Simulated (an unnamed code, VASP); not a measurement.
# HfSeS in two plane-wave programs, part 2 of 2

Wanted: the spread between two codes on one cell, functional and k mesh. The cell is taken from a series of runs on this material, whose earlier steps may have relaxed, scaled, displaced or heated it; both programs get it as it stands.

VASP 6.6.1 and the unnamed code.

So far: The structure; VASP: zone-centre phonons, LDA, pair 1.

## (3) the unnamed code: zone-centre phonons, LDA, pair 1

Level of this step: the unnamed code beside VASP: Kohn-Sham DFT, plane waves, LDA (unnamed code).

The unnamed code runs on its PAW soft_1 files.

The same cell, functional (in two slightly different forms) and mesh now go to the unnamed code, which takes its cutoff from its data sets.

input.yaml

```yaml
crystal:
  lattice:
    - [3.6190735974, 0.0, 0.0]
    - [-1.8095367987, 3.1342096735, 0.0]
    - [0.0, 0.0, 30.0]
  atoms:
    - { symbol: Hf, position: [0.0, 0.0, 0.3347765706] }
    - { symbol: S, position: [0.3333333333, 0.6666666667, 0.380857134] }
    - { symbol: Se, position: [0.6666666667, 0.3333333333, 0.2810329621] }
  periodic: [true, true, false]
kpoints:
  mp_grid: { grid: [12, 12, 1] }
hamiltonian:
  xc: lda
  pseudopotentials: { kind: paw, paw: { folder: soft_1 }, xc_functional: pbe }
scf:
  occupations: { method: fixed }
output:
  eigenvalues: true
phonons:
  method: dfpt
```

Launch:

```console
> dft run input.yaml --threads 8 --pin off --max-ram 16384MiB --backend cpu --events-out ev --progress --plain --runs-dir out
```

Numbers of over 12 decimals in the logs are rounded to 6 here.

The log of the run:

```text
Engine: dft, aarch64-unknown-linux-gnu
Pseudopotentials: kind: paw
Pseudopotential: Hf, paw, valence charge 26, recommended cutoff 420 eV (normal), soft_1/Hf.paw
Pseudopotential: S, paw, valence charge 6, recommended cutoff 420 eV (normal), soft_1/S.paw
Pseudopotential: Se, paw, valence charge 16, recommended cutoff 420 eV (normal), soft_1/Se.paw
Functional definition: SPW92
  exchange = slater_x
  correlation = pw_c
Crystal: 3 atoms, lattice volume = 340.288 Å³
Basis set: ecut = 420 eV, 6581 PW (Γ), exchange–correlation on 50×50×432 points (8 copies of the dense FFT grid, shifted against one another)
Bands: 29, of which v1, the nominal top of the filled ones, is band 24 counted from 1 (23 counted from 0)
Symmetry: 6 space group operations
k-points: 43 of 144 (irreducible under 2 space group operations, time reversal used)
Non-local potential: Hf, projectors of the file, l = 0: 3, l = 1: 2, l = 2: 2, l = 3: 3
Non-local potential: S, projectors of the file, l = 0: 2, l = 1: 2, l = 2: 1
Non-local potential: Se, projectors of the file, l = 0: 2, l = 1: 2, l = 2: 3, l = 3: 1
PAW form: soft (Blöchl's): semilocal exchange-correlation on the pseudo side does not see the compensation charge
PAW frozen core: Hf, regenerated for the run's functional, and the local potential with it (the file was generated under x = pbe(κ = 0.804, μ = 0.219515), c = pbe(β = 0.066725))
PAW frozen core: S, regenerated for the run's functional, and the local potential with it (the file was generated under x = pbe(κ = 0.804, μ = 0.219515), c = pbe(β = 0.066725))
PAW frozen core: Se, regenerated for the run's functional, and the local potential with it (the file was generated under x = pbe(κ = 0.804, μ = 0.219515), c = pbe(β = 0.066725))
PAW one-centre angular grid: Hf, 590 points (default); XC on 64 Gauss nodes
PAW one-centre angular grid: S, 110 points (default); XC on 64 Gauss nodes
PAW one-centre angular grid: Se, 590 points (default); XC on 64 Gauss nodes
Initial density: superposition of atomic densities (neutral atoms: chi_scale 0, normalization atom)
Initial wavefunctions: pseudopotential atomic-orbital guess
Functional: x = slater, c = lda
SCF iter   1: F=—  HF=-21735.221775 eV  |F-HF|=—  |Δ(HF+E_count)|=         —  Δρ=2.04e-2  dr2=2.13e0  ethr=3.10e-3  ⟨swp⟩=6.9  Hψ=5916  notcnv=0  defer=121
preconditioner: auto → Resta (q_TF=auto, 1.968 Å⁻¹)  ε∞=1.9  [insulator: Δε(μ)=1.264 eV  Ē_g=11.928 eV  n_scr=18 (ndim 8)  ℏωp=11.0 eV  f_vac=0.775  ε∞_Penn≈1.9  vacuum switching on, ρ_ref=1.0e-2 e/Å³]
SCF iter   2: F=—  HF=-21734.574187 eV  |F-HF|=—  |Δ(HF+E_count)|=   6.48e-1  Δρ=7.68e-3  dr2=2.88e-1  ethr=3.10e-3  ⟨swp⟩=4.8  Hψ=2979  notcnv=0  defer=121
SCF iter   3: F=—  HF=-21734.527309 eV  |F-HF|=—  |Δ(HF+E_count)|=   4.69e-2  Δρ=4.37e-3  dr2=1.40e-1  ethr=6.00e-4  ⟨swp⟩=4.2  Hψ=2643  notcnv=0  defer=129
SCF iter   4: F=—  HF=-21734.507707 eV  |F-HF|=—  |Δ(HF+E_count)|=   1.96e-2  Δρ=2.04e-3  dr2=4.98e-2  ethr=2.91e-4  ⟨swp⟩=3.6  Hψ=1948  notcnv=0  defer=129
SCF iter   5: F=—  HF=-21734.505292 eV  |F-HF|=—  |Δ(HF+E_count)|=   2.42e-3  Δρ=1.28e-3  dr2=1.38e-2  ethr=1.04e-4  ⟨swp⟩=4.4  Hψ=2399  notcnv=0  defer=129
SCF iter   6: F=—  HF=-21734.503998 eV  |F-HF|=—  |Δ(HF+E_count)|=   1.29e-3  Δρ=5.88e-4  dr2=2.25e-3  ethr=2.89e-5  ⟨swp⟩=2.7  Hψ=1765  notcnv=0  defer=129
SCF iter   7: F=—  HF=-21734.503843 eV  |F-HF|=—  |Δ(HF+E_count)|=   1.55e-4  Δρ=1.19e-4  dr2=8.01e-5  ethr=4.68e-6  ⟨swp⟩=3.3  Hψ=2316  notcnv=0  defer=129
SCF iter   8: F=—  HF=-21734.503838 eV  |F-HF|=—  |Δ(HF+E_count)|=   5.25e-6  Δρ=5.28e-5  dr2=4.69e-6  ethr=1.67e-7  ⟨swp⟩=3.2  Hψ=2518  notcnv=0  defer=129
SCF iter   9: F=—  HF=-21734.503909 eV  |F-HF|=—  |Δ(HF+E_count)|=   7.15e-5  Δρ=1.43e-5  dr2=1.27e-6  ethr=9.76e-9  ⟨swp⟩=3.1  Hψ=2558  notcnv=0  defer=128
SCF iter  10: F=—  HF=-21734.503909 eV  |F-HF|=—  |Δ(HF+E_count)|=   1.96e-7  Δρ=4.29e-6  dr2=9.05e-8  ethr=2.65e-9  ⟨swp⟩=3.1  Hψ=2616  notcnv=0  defer=126
SCF iter  11: F=—  HF=-21734.503909 eV  |F-HF|=—  |Δ(HF+E_count)|=   1.45e-8  Δρ=1.09e-6  dr2=4.34e-9  ethr=1.89e-10  ⟨swp⟩=3.0  Hψ=2628  notcnv=0  defer=127
SCF iter  12: F=—  HF=-21734.503909 eV  |F-HF|=—  |Δ(HF+E_count)|=   7.27e-9  Δρ=4.59e-7  dr2=1.08e-9  ethr=9.04e-12  ⟨swp⟩=3.3  Hψ=2781  notcnv=0  defer=126
SCF iter  13: F=—  HF=-21734.503909 eV  |F-HF|=—  |Δ(HF+E_count)|=   1.80e-9  Δρ=2.00e-7  dr2=1.50e-9  ethr=2.25e-12  ⟨swp⟩=3.9  Hψ=3093  notcnv=0  defer=125
SCF iter  14: F=-21734.503909 eV  HF=-21734.503909 eV  |F-HF|=1.31e-10  |Δ(HF+E_count)|=  1.46e-11  Δρ=4.39e-8  dr2=1.49e-11  ethr=1.00e-12  ⟨swp⟩=26.2  Hψ=12669  notcnv=0
SCF 1 converged in 14 iterations: F = -21734.503909 eV  dr2 = 1.49e-11
  greatest PAW one-centre occupation: 1.000 electrons in one spin orbital (limit 2), on the Se atom at site 2 (counted from 0), in its partial waves of l = 2
DFPT response loops at Γ: preconditioner auto → none (the input reference at scf.mixing.eps_inf says where Resta's filter doesn't serve); β = 0.50; Broyden in place of MSR1
SCF converged after 14 iterations
Free energy (F): -21734.503909 eV
Harris-Foulkes:  -21734.503909 eV  (|F-HF|=1.31e-10)
Internal energy: -21734.503909 eV  (E = F + TS)
E sigma→0 (E₀):  -21734.503909 eV
Fermi energy:    -5.795895 eV
--- Per-component energies (eV) ---
  E_band       = -1313.636244
  E_kinetic    = 625.593783
  E_local      = -124528.095613  (includes V_loc(G=0)·N_el)
  E_nonlocal   = -240.397117
  E_hartree    = 61765.011622
  E_xc         = -437.502309
  E_vxc        = -428.680516  (∫ρ·V_xc dr)
  E_paw        = -10077.678656  (= ΣΔE_a)
  E_vpaw       = -272.079050  (= ΣTr[D̂ρ^β])
  E_aug_tail   = -0.000269  (compensation charges beyond the density's cutoff)
  E_ewald      = 51153.737005
  E_core_change = 4.827646  (= ΣΔE_core)
  E_smearing   = -0.000000  (= −TS)
  E_closure    = -0.000000  (closes the sum)
  Σ components = -21734.503909   (vs F -21734.503909, Δ=0.00e0)
--- Band table (eV; the first three rows and the last of 43) ---
  k-point 0: bands = [... 20 lower, -8.8479, -7.2301, -5.7959, -5.7959, -4.3724, -4.3724, -3.7506, -1.2700, ... 1 higher]
  k-point 1: bands = [... 20 lower, -8.8091, -7.0457, -6.4375, -6.0657, -4.3323, -4.0586, -3.5387, -1.1437, ... 1 higher]
  k-point 2: bands = [... 20 lower, -8.7190, -7.6329, -6.7404, -6.5071, -4.5312, -3.5039, -3.1597, -1.5377, ... 1 higher]
  k-point 42: bands = [... 20 lower, -9.0687, -8.4801, -8.2818, -7.4812, -3.8381, -3.3089, -2.2548, -1.1472, ... 1 higher]
--- Phonons (Γ-DFPT): 6 representative perturbations + reference, on 43 of 144 k-points (Σ response iterations 27) ---
  k mesh reduced under 2 symmetry operations, with k and −k counted as one. Each operation leaves every solved perturbation unchanged. A smaller set is not used because it would not reduce the number of displacements times k-points to solve
  ASR residual: 1.783e-4 → 0.000e0 eV/Å²; symmetrization residual: 2.523e-5 eV/Å²
  ASR residual per site (eV/Å²): 2.57e-5 1.78e-4 7.60e-5
  Γ frequencies (cm⁻¹): 0.00 0.00 0.00 109.08 109.08 222.66 230.74 230.74 312.24
  non-analytic LO–TO correction: not included (Born effective charges unavailable; polar crystals: no LO–TO splitting at Γ)
```

The job ended after 59 s (8 threads of Arm Neoverse V1, shared host; peak memory 1.8 GiB).

The column dr2 measures how far the density is from self-consistency, as an energy; F and HF (Harris–Foulkes) agree once it is small.

## (4) Side by side

Known differences besides the potentials themselves: the two LDA forms differ slightly; fixed occupations in the unnamed code, narrow Gaussian smearing in VASP; the unnamed code cuts the interaction across the vacuum, VASP repeats the sheet with a dipole correction (LDIPOL); the data sets hold 48 valence electrons in the unnamed code (on its PAW soft_1 files) and 22 in VASP; the cutoff is 420 eV in the unnamed code and 500 eV in VASP; VASP's log shows a relativistic correction to its local exchange, the unnamed code's none. Total energies have different zeros and are not compared.

The two programs side by side:

```csv
quantity,unnamed code,VASP,difference
frequency 1 of the sorted lists (cm⁻¹),0.0,-19.7,+19.7
```

That frequency is where the two lists differ most. Here are all the zone-centre modes by rising frequency (cm⁻¹; imaginary ones negative). Three are rigid translations and should lie at zero:

```
program                                                      modes
 unnamed   0.0, 0.0, 0.0, 109.1, 109.1, 222.7, 230.7, 230.7, 312.2
   VASP  -19.7, 0.0, 0.0, 109.4, 109.4, 223.2, 230.9, 230.9, 306.0
```

Not compared: the zone-centre modes one by one (VASP has an acoustic mode far from zero). Where the cell holds vacuum, a pressure given here is an average over it and none of the material.

## (5) VASP: zone-centre phonons, LDA, pair 2

Second derivatives magnify differences that forces hide, and they need a tight electronic threshold.

INCAR

```
SYSTEM = HfSeS
PREC = Accurate
ENCUT = 500
EDIFF = 1E-08
NELM = 120
ISMEAR = 0
SIGMA = 0.01
LREAL = .FALSE.
ALGO = Normal
GGA = CA
NBANDS = 17
LASPH = .TRUE.
LORBIT = 11
LWAVE = .FALSE.
LCHARG = .FALSE.
ISIF = 2
LDIPOL = .TRUE.
IDIPOL = 3
DIPOL = 0.5 0.5 0.332
LVHAR = .TRUE.
IBRION = 8
GGA_COMPAT = .FALSE.
EFERMI = MIDGAP
NELMDL = -8
KPAR = 2
```

POSCAR

```
HfSeS
1.0
    3.6552643334      0.0000000000      0.0000000000
   -1.8276321667      3.1342096735      0.0000000000
    0.0000000000      0.0000000000     30.0000000000
Hf S Se
1 1 1
Direct
    0.9998307626      0.9996615253      0.3347920290
    0.3342210431      0.6684420862      0.3805741181
    0.6659481943      0.3318963885      0.2813005196
```

KPOINTS

```
Automatic mesh
0
Gamma
12 12 1
0 0 0
```

The projector-augmented-wave data sets are Hf_pv, S and Se (LDA family, release 64).

Launch:

```console
> mpirun -np 2 vasp_std
```

The log of the run:

```text
[... set-up lines as in an earlier step ...]
 entering main loop
       N       E                     dE             d eps       ncg     rms          rms(c)
DAV:   1     0.111704640618E+03    0.11170E+03   -0.89625E+03  1814   0.884E+02
DAV:   2    -0.108305437768E+02   -0.12254E+03   -0.11976E+03  1965   0.164E+02
DAV:   3    -0.251441959738E+02   -0.14314E+02   -0.14270E+02  2109   0.568E+01
DAV:   4    -0.253631879920E+02   -0.21899E+00   -0.21851E+00  2091   0.864E+00
[...]
DAV:  29    -0.237985040664E+02   -0.75203E-07    0.26914E-10  1503   0.675E-05    0.235E-05
DAV:  30    -0.237985041173E+02   -0.50996E-07    0.27077E-10  1444   0.463E-05    0.470E-05
DAV:  31    -0.237985041272E+02   -0.98980E-08    0.46103E-10  1466   0.202E-05
   1 F= -.23798504E+02 E0= -.23798504E+02  d E =0.000000E+00
 Linear response reoptimize wavefunctions to high precision
DAV:   1    -0.237985041315E+02   -0.42667E-08    0.46251E-10  1497   0.175E-05
DAV:   2    -0.237985041315E+02   -0.22737E-10    0.48137E-10  1403   0.565E-06
 Linear response DOF=           9
 Linear response progress:
[...]
RMM:  12    -0.793551309012E-01   -0.38852E-07    0.18515E-08  2792   0.557E-05    0.231E-05
RMM:  13    -0.793551588525E-01   -0.27951E-07    0.34348E-10  2788   0.375E-05    0.405E-06
RMM:  14    -0.793551672766E-01   -0.84241E-08    0.13142E-08  2487   0.320E-05    0.575E-06
 first order change of Fermi-energy  -0.76259E-01
 force on displaced ion       3 direction 2 :   0.000  -3.899  -0.115
 Linear response progress:
  Degree of freedom:   9/  9
       N       E                     dE             d eps       ncg     rms          rms(c)
RMM:   1    -0.136615333754E+00   -0.13662E+00   -0.22198E-02  3770   0.174E+00
RMM:   2    -0.114511341522E+00    0.22104E-01   -0.82330E-03  2646   0.504E-01    0.552E-01
RMM:   3    -0.112714177842E+00    0.17972E-02   -0.50465E-03  2401   0.253E-01    0.344E-01
RMM:   4    -0.112687937821E+00    0.26240E-04   -0.47624E-04  2412   0.995E-02    0.145E-01
[...]
RMM:  24    -0.113111711060E+00   -0.44125E-07   -0.38200E-08  2275   0.312E-05    0.574E-07
RMM:  25    -0.113111727529E+00   -0.16469E-07   -0.46195E-08  2233   0.309E-05    0.317E-07
RMM:  26    -0.113111728993E+00   -0.14635E-08   -0.42166E-08  2064   0.308E-05    0.180E-07
 first order change of Fermi-energy  -0.75673E+00
 force on displaced ion       3 direction 3 :   0.000  -0.135  -9.637
 Linear response finished
```

Parts of OUTCAR (step 5):

```text
  Total       -0.6183192     -0.1681002     -0.0707869      0.0000000      0.0007022      0.0000000
  in kB       -2.8824065     -0.7836296     -0.3299857      0.0000000      0.0032733      0.0000000
  external PRESSURE =      -1.3320073 kB  Pullay stress =       0.0000000 kB

 POSITION                                       TOTAL-FORCE (eV/Angst)
 -----------------------------------------------------------------------------------
      1.82763      3.13315     10.04376         0.000000      0.000222      0.018942
      0.00000      2.09504     11.41722         0.000000      0.000080     -0.029413
      1.82763      1.04023      8.43902        -0.000000     -0.000302      0.010471
 -----------------------------------------------------------------------------------
    total drift:                                0.000000     -0.000077      0.000046

[... 2 further parts left out ...]
```

## (6) the unnamed code: zone-centre phonons, LDA, pair 2

The same cell, functional (in two slightly different forms) and mesh now go to the unnamed code, which takes its cutoff from its data sets.

The cell is taken from a series of runs on this material, whose earlier steps may have relaxed, scaled, displaced or heated it; both programs get it as it stands.

input.yaml, the sections that differ from step 3:

```yaml
crystal:
  lattice:
    - [3.6552643334, 0.0, 0.0]
    - [-1.8276321667, 3.1342096735, 0.0]
    - [0.0, 0.0, 30.0]
  atoms:
    - { symbol: Hf, position: [-0.0001692374, -0.0003384747, 0.334792029] }
    - { symbol: S, position: [0.3342210431, 0.6684420862, 0.3805741181] }
    - { symbol: Se, position: [0.6659481943, 0.3318963885, 0.2813005196] }
  periodic: [true, true, false]
# kpoints, hamiltonian, scf, output, phonons: as in step 3
```

Launch:

```console
> dft run input.yaml --threads 8 --pin off --max-ram 16384MiB --backend cpu --events-out ev --progress --plain --runs-dir out
```

The log of the run:

```text
zone centre: on kpoints.mp_grid the ground state, and the responses unless they are solved on pairs of k-points, stand on 43 of the mesh's 144 k-points, reduced under 2 symmetry operations, with k and −k counted as one. Each operation leaves every solved displacement unchanged or reverses it
[...]
Crystal: 3 atoms, lattice volume = 343.691 Å³
[...]
k-point 2: bands = [... 20 lower, -8.7957, -7.6244, -6.7195, -6.5922, -4.5272, -3.5774, -3.1706, -1.5545, ... 1 higher]
  k-point 42: bands = [... 20 lower, -9.0802, -8.4915, -8.2599, -7.4687, -3.8536, -3.3001, -2.4238, -1.1549, ... 1 higher]
[...]
ASR residual: 6.026e-5 → 0.000e0 eV/Å²; symmetrization residual: 7.276e-6 eV/Å²
  ASR residual per site (eV/Å²): 3.13e-5 2.14e-5 6.03e-5
  Γ frequencies (cm⁻¹): 0.00 0.00 0.00 108.65 109.53 220.81 229.79 230.30 309.02
[...]
[key lines of the parts left out:]
SCF converged after 14 iterations
Free energy (F): -21734.501133 eV
Fermi energy:    -5.814573 eV
```

Run time: 79 s. Hardware: 8 threads of Arm Neoverse V1, shared host; peak memory 1.8 GiB.

## (7) Differences

What differs besides the data sets and the points named for the pairs above, as far as they apply: the data sets hold 48 valence electrons in the unnamed code (on its PAW soft_1 files) and 22 in VASP. Total energies have different zeros and are not compared.

Both answers:

| quantity | unnamed code | VASP | difference |
| --- | --- | --- | --- |
| frequency 1 of the sorted lists (cm⁻¹) | 0.0 | -19.7 | +19.7 |

That frequency is where the two lists differ most. Here are all the zone-centre modes by rising frequency (cm⁻¹; imaginary ones negative). Three are rigid translations and should lie at zero:

```csv
program,modes
unnamed code,"0.0, 0.0, 0.0, 108.7, 109.5, 220.8, 229.8, 230.3, 309.0"
VASP,"-19.7, -0.1, -0.1, 108.7, 109.7, 221.3, 229.7, 230.4, 302.8"
```

Not compared: the zone-centre modes one by one (VASP has an acoustic mode far from zero). Where the cell holds vacuum, a pressure given here is an average over it and none of the material.

## (8) Outcome

```yaml
difference_in_frequency_1_of_the_sorted_lists_zone_centre_phonons_lda_pair_1: 20 cm⁻¹
difference_in_frequency_1_of_the_sorted_lists_zone_centre_phonons_lda_pair_2: 20 cm⁻¹
```

What this shows: The difference in frequency 1 of the sorted lists is 20 cm⁻¹ (zone-centre phonons, LDA, pair 1). The data sets hold unlike numbers of valence electrons (48 in the unnamed code and 22 in VASP), so part of the differences may come from the potentials. What causes the difference of the zone-centre phonons, LDA, pair 1 pair stays open here. What causes the difference of the zone-centre phonons, LDA, pair 2 pair stays open here. Such differences can come from data sets, numerical settings and the points named under the comparisons, not from the functional's error against experiment.

## Rerun: the dipole correction in a response run

The input of VASP's phonon run in step 5 combines linear response (IBRION = 8) with the dipole correction (LDIPOL). VASP doesn't warn of that, but in this version the combination can spoil the modes that move atoms along the normal. The modes show it: a free slab can be moved in any direction at no cost, so three of them must be zero, yet only two lie within 10 cm⁻¹ of zero.

The rerun leaves the dipole correction out. Changes to INCAR:

```diff
-LDIPOL = .TRUE.
-IDIPOL = 3
-DIPOL = 0.5 0.5 0.332
-LVHAR = .TRUE.
-KPAR = 2
+KPAR = 8
```

KPAR shares the k points among the ranks. The runs of the test:

| run | LDIPOL |
| --- | --- |
| first run | on |
| rerun | off |
| finite displacements | on |

The modes in cm⁻¹, with imaginary ones negative and each column sorted, so that a row need not be the same vibration throughout:

| no. | first run | rerun | finite displacements | unnamed code, unchanged |
| --- | --- | --- | --- | --- |
| 1 | -19.7 | -0.1 | -0.1 | 0.0 |
| 2 | -0.1 | -0.1 | 0.0 | 0.0 |
| 3 | -0.1 | -0.1 | 0.0 | 0.0 |
| 4 | 108.7 | 108.7 | 108.8 | 108.7 |
| 5 | 109.7 | 109.7 | 109.7 | 109.5 |
| 6 | 221.3 | 221.0 | 221.1 | 220.8 |
| 7 | 229.7 | 229.7 | 229.7 | 229.8 |
| 8 | 230.4 | 230.4 | 230.3 | 230.3 |
| 9 | 302.8 | 309.6 | 310.1 | 309.0 |

Finite displacements (IBRION = 6) are an independent check, and do work with the dipole correction. Row by row, the rerun and that check differ by at most 0.5 cm⁻¹. The first run was on 2 MPI ranks of Intel Xeon 6975P-C (Granite Rapids), shared host. The new runs used another build of VASP 6.6.1, on 8 MPI ranks of AMD EPYC (Zen 3) in a virtual machine, shared host.

Other runs of this study shared this setting, and were rerun too (modes are numbered from the lowest):

| run | quantity | first | rerun |
| --- | --- | --- | --- |
| LDA phonon run, first cell vector 3.619 Å | mode 1 (cm⁻¹) | -19.7 | -0.1 |
|  | mode 9 (cm⁻¹) | 306.0 | 312.8 |

Row by row, the first run and the rerun differ most at no. 1 (-19.7 against -0.1 cm⁻¹) and no. 9 (302.8 against 309.6 cm⁻¹). Row by row, the rerun and the unnamed code differ by at most 0.7 cm⁻¹. The new values replace the first ones. The other numbers above are still those of the first settings.

[Lines on the potential files, build, host, timing and source positions are cut from VASP's logs without a mark.]

[Logs are printed without paths, hosts, clocks, repeated set-up lines and the standing remarks that a program may print on its own settings, such as how far it seeks lower states.]

[Hosts, paths, dates, database ids (printed as entryN), source tags and the programs' standing remarks are cut or masked in the printed files.]

[VASP runs that did not converge can be left out without a line of their own.]
